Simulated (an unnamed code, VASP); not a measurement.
# Cross-check of ZnCl2 between VASP and the unnamed code, part 2 of 2

Aim: how closely do two programs agree when they are given the same cell, functional and k mesh? Of the first pair: The structure shown is the start of the unnamed-code relaxation below; VASP solves that cell, so the two are compared at the walk's first step.

VASP 6.6.1 and the unnamed code.

So far: The starting structure; the unnamed code: relaxation, PBE; VASP: single point, PBE, start cell, pair 1.

## Step 3: VASP: single point, PBE, start cell, pair 1 (continued)

Level of this step: PBE; plane waves and PAW (Zn, Cl) (VASP).

Numbers of over 12 decimals in the logs are rounded to 6 here.

Parts of OUTCAR (step 3):

```text
ion  position               nearest neighbor table
   1  0.667  0.667  0.323-   3 2.51   2 2.51   2 2.51   2 2.51   3 2.51   3 2.51
   2  0.000  0.000  0.370-   1 2.51   1 2.51   1 2.51
   3  0.333  0.333  0.276-   1 2.51   1 2.51   1 2.51

  LATTYP: Found a hexagonal cell.
 ALAT       =     3.6309478200
 C/A-ratio  =     8.0664508144

 Subroutine GETGRP returns: Found 12 space group operations
 (whereof  6 operations were pure point group operations)

The static configuration has the point symmetry C_3v.
 The point group associated with its full space group is D_3d.

 Found     10 irreducible k-points:

   k-points           NKPTS =     10   k-points in BZ     NKDIM =     10   number of bands    NBANDS=     19

   dimension x,y,z NGX =    24 NGY =   24 NGZ =  192
   dimension x,y,z NGXF=    48 NGYF=   48 NGZF=  384

   ENCUT  =  400.0 eV  29.40 Ry    5.42 a.u.   5.92  5.92 47.76*2*pi/ulx,y,z

   NELECT =      26.0000    total number of electrons

 k-points in reciprocal lattice and weights: Automatic mesh
   0.00000000  0.00000000  0.00000000       0.016
   0.12500000  0.00000000  0.00000000       0.094
   0.25000000  0.00000000  0.00000000       0.094
   0.37500000  0.00000000  0.00000000       0.094
   0.50000000  0.00000000  0.00000000       0.047
   0.25000000  0.12500000  0.00000000       0.094
   0.37500000  0.12500000  0.00000000       0.188
   0.50000000  0.12500000  0.00000000       0.188
   0.50000000  0.25000000  0.00000000       0.094
  -0.37500000  0.25000000  0.00000000       0.094

 dipolmoment           0.000000      0.000000      0.000001 electrons x Angstroem

 average (electrostatic) potential at core
       1 -43.4653       2-100.0373       3-100.0373

 E-fermi :  -4.1908

 k-point     1 :       0.0000    0.0000    0.0000
  band No.  band energies     occupation
    ...
      9      -7.0122      2.00000
     10      -6.7707      2.00000
     11      -6.7707      2.00000
     12      -6.3892      2.00000
     13      -6.3892      2.00000
     14      -2.0079      0.00000
     15       0.1407      0.00000
     16       1.2546      0.00000
     17       1.3080      0.00000
     18       1.5768      0.00000
    ...

 k-point     2 :       0.1250    0.0000    0.0000
  band No.  band energies     occupation
    ...
      9      -7.3218      2.00000
     10      -6.9699      2.00000
     11      -6.9323      2.00000
     12      -6.7396      2.00000
     13      -6.3737      2.00000
     14      -1.5792      0.00000
     15       0.6846      0.00000
     16       1.3713      0.00000
     17       1.4738      0.00000
     18       1.7741      0.00000
    ...

 k-point     3 :       0.2500    0.0000    0.0000
  band No.  band energies     occupation
    ...
      9      -8.2486      2.00000
     10      -7.3987      2.00000
     11      -7.3690      2.00000
     12      -6.7780      2.00000
     13      -6.3990      2.00000
     14      -1.2029      0.00000
     15       0.9557      0.00000
     16       1.9602      0.00000
     17       2.1717      0.00000
     18       2.4762      0.00000
    ...

  Total       -0.5322572     -0.5322571     -0.3651089      0.0000000      0.0000000      0.0000000
  in kB       -2.5501103     -2.5501099     -1.7492820      0.0000000      0.0000000      0.0000000
  external PRESSURE =      -2.2831674 kB  Pullay stress =       0.0000000 kB

  energy-cutoff  :      400.00
  volume of cell :      334.41
      direct lattice vectors                 reciprocal lattice vectors
     3.630948000  0.000000000  0.000000000     0.275410168 -0.159008145  0.000000000
     1.815474000  3.144493000  0.000000000     0.000000000  0.318016291  0.000000000
     0.000000000  0.000000000 29.288862000     0.000000000  0.000000000  0.034142672

 POSITION                                       TOTAL-FORCE (eV/Angst)
 -----------------------------------------------------------------------------------
      3.63095      2.09633      9.45500        -0.000000      0.000000      0.000000
      0.00000      0.00000     10.82722        -0.000000      0.000000     -0.097326
      1.81547      1.04816      8.08279         0.000000     -0.000000      0.097326
 -----------------------------------------------------------------------------------
    total drift:                                0.000000      0.000268      0.000148

  FREE ENERGIE OF THE ION-ELECTRON SYSTEM (eV)
  ---------------------------------------------------
  free  energy   TOTEN  =        -8.0129869040 eV

  energy  without entropy=       -8.0129869040  energy(sigma->0) =       -8.01298690

 vacuum level on the upper side and lower side of the slab         1.547         1.547

 total charge
# of ion       s       p       d       tot
------------------------------------------
    1        0.396   0.320   9.838  10.554
    2        1.603   3.504   0.000   5.107
    3        1.603   3.504   0.000   5.107
--------------------------------------------------
tot          3.603   7.328   9.838  20.769

[... 3 further parts left out ...]
```

The gap is read on the k-mesh alone, so it is an upper bound where the band edges lie off the mesh.

## Step 4: Comparison

Known differences besides the potentials themselves: the unnamed code cuts the interaction across the vacuum, VASP repeats the sheet with a dipole correction (LDIPOL); the cutoff is 420 eV in the unnamed code and 400 eV in VASP. Total energies have different zeros and are not compared.

Forces (eV/Å; atoms numbered as in POSCAR):

```tsv
atom	unnamed code x, y, z	VASP x, y, z
Zn1	0.000, 0.000, 0.000	0.000, 0.000, 0.000
Cl2	0.000, 0.000, -0.112	0.000, 0.000, -0.097
Cl3	0.000, 0.000, 0.112	0.000, 0.000, 0.097
```

The forces differ by 6.9 meV/Å r.m.s., which is 15.0 % of the r.m.s. force of 0.046 eV/Å (both taken over all components). Where the cell holds vacuum, a pressure given here is an average over it and none of the material.

## Step 5: unnamed code: relaxation, PBE

This run makes the geometry at which the two programs are then compared.

The structure compared here is the end of the unnamed-code relaxation.

This is the run of step 2 again, met here at its other cell.

## Step 6: VASP: single point, PBE, relaxed cell, pair 2

The same cell, functional, mesh and smearing now go to VASP, with its own data sets.

INCAR reads:

```
SYSTEM = ZnCl2
PREC = Accurate
ENCUT = 400
EDIFF = 1E-06
NELM = 120
ISMEAR = -1
SIGMA = 0.05
LREAL = .FALSE.
ALGO = Normal
GGA = PE
NBANDS = 19
LORBIT = 11
LWAVE = .FALSE.
LCHARG = .FALSE.
ISIF = 2
LDIPOL = .TRUE.
IDIPOL = 3
DIPOL = 0.5 0.5 0.323
LVHAR = .TRUE.
LASPH = .TRUE.
GGA_COMPAT = .FALSE.
EFERMI = MIDGAP
NELMDL = -8
KPAR = 2
```

POSCAR reads:

```
ZnCl2
1.0
    3.6050066510      0.0000000000      0.0000000000
    1.8025033255      3.1220273406      0.0000000000
    0.0000000000      0.0000000000     29.2888619840
Zn Cl
1 2
Direct
    0.6666666667      0.6666666667      0.3228189612
    0.0000000000      0.0000000000      0.3694169907
    0.3333333333      0.3333333333      0.2762209317
```

KPOINTS reads:

```
Automatic mesh
0
Gamma
8 8 1
0 0 0
```

Potentials, in the order of the species: Zn and Cl (PBE family, release 64).

Command:

```bash
$ mpirun -np 2 vasp_std
```

The program printed:

```text
[... set-up lines as in an earlier step ...]
 entering main loop
       N       E                     dE             d eps       ncg     rms          rms(c)
DAV:   1     0.178749627889E+03    0.17875E+03   -0.83403E+03   396   0.827E+02
DAV:   2     0.173422174025E+02   -0.16141E+03   -0.15556E+03   551   0.203E+02
DAV:   3    -0.781218531531E+01   -0.25154E+02   -0.25096E+02   428   0.866E+01
DAV:   4    -0.853846700645E+01   -0.72628E+00   -0.72582E+00   527   0.176E+01
[...]
DAV:  21    -0.801654599218E+01   -0.21915E-05   -0.45172E-07   424   0.110E-02    0.739E-04
DAV:  22    -0.801654708410E+01   -0.10919E-05   -0.14215E-07   400   0.314E-03    0.587E-04
DAV:  23    -0.801654728512E+01   -0.20102E-06   -0.15128E-08   442   0.920E-04
   1 F= -.80165473E+01 E0= -.80165473E+01  d E =-.303141E-20
```

OUTCAR, selected parts (step 6):

```text
  Total       -0.0777464     -0.0777464     -0.0186595     -0.0000000      0.0000000      0.0000000
  in kB       -0.3778729     -0.3778729     -0.0906914     -0.0000000      0.0000000      0.0000000
  external PRESSURE =      -0.2821458 kB  Pullay stress =       0.0000000 kB

 POSITION                                       TOTAL-FORCE (eV/Angst)
 -----------------------------------------------------------------------------------
      3.60501      2.08135      9.45500         0.000000      0.000000      0.000000
      0.00000      0.00000     10.81980         0.000000      0.000000      0.026802
      1.80250      1.04068      8.09020        -0.000000     -0.000000     -0.026802
 -----------------------------------------------------------------------------------
    total drift:                                0.000000      0.000000      0.000131

  FREE ENERGIE OF THE ION-ELECTRON SYSTEM (eV)
  ---------------------------------------------------
  free  energy   TOTEN  =        -8.0165472851 eV

  energy  without entropy=       -8.0165472851  energy(sigma->0) =       -8.01654729

[... 1 part as in an earlier step ...]

[... 2 further parts left out ...]
[key lines of the parts left out:]
E-fermi :  -4.0825
```

## Step 7: Side by side

Compared:

```tsv
quantity	unnamed code	VASP	difference
gap on the k mesh (eV)	4.466	4.463	+0.003
```

The largest component of a force difference here is 16 meV/Å. A gap on the mesh is an upper bound, since the band edges may lie between its points. Where the cell holds vacuum, a pressure given here is an average over it and none of the material.

## Step 8: Outcome

```yaml
r_m_s_force_difference_single_point_pbe_start_cell_pair_1: 6.9 meV/Å
difference_in_gap_on_the_k_mesh_single_point_pbe_relaxed_cell_pair_2: 0.0033 eV
r_m_s_force_difference_single_point_pbe_relaxed_cell_pair_2: 7.4 meV/Å
```

**Reading.** The r.m.s. force difference is 7.4 meV/Å (single point, PBE, relaxed cell, pair 2), within the 12 meV/Å picked in this series as the mark of a large difference. 1 further pair of this series is not shown here. Such differences can come from data sets, numerical settings and the points named under the comparisons, not from the functional's error against experiment.

[Lines on the potential files, build, host, timing and source positions are cut from VASP's logs without a mark.]

[Logs are printed without paths, hosts, clocks, repeated set-up lines and the standing remarks that a program may print on its own settings, such as how far it seeks lower states.]

[Hosts, paths, dates, database ids (printed as entryN), source tags and the programs' standing remarks are cut or masked in the printed files.]

[VASP runs that did not converge can be left out without a line of their own.]
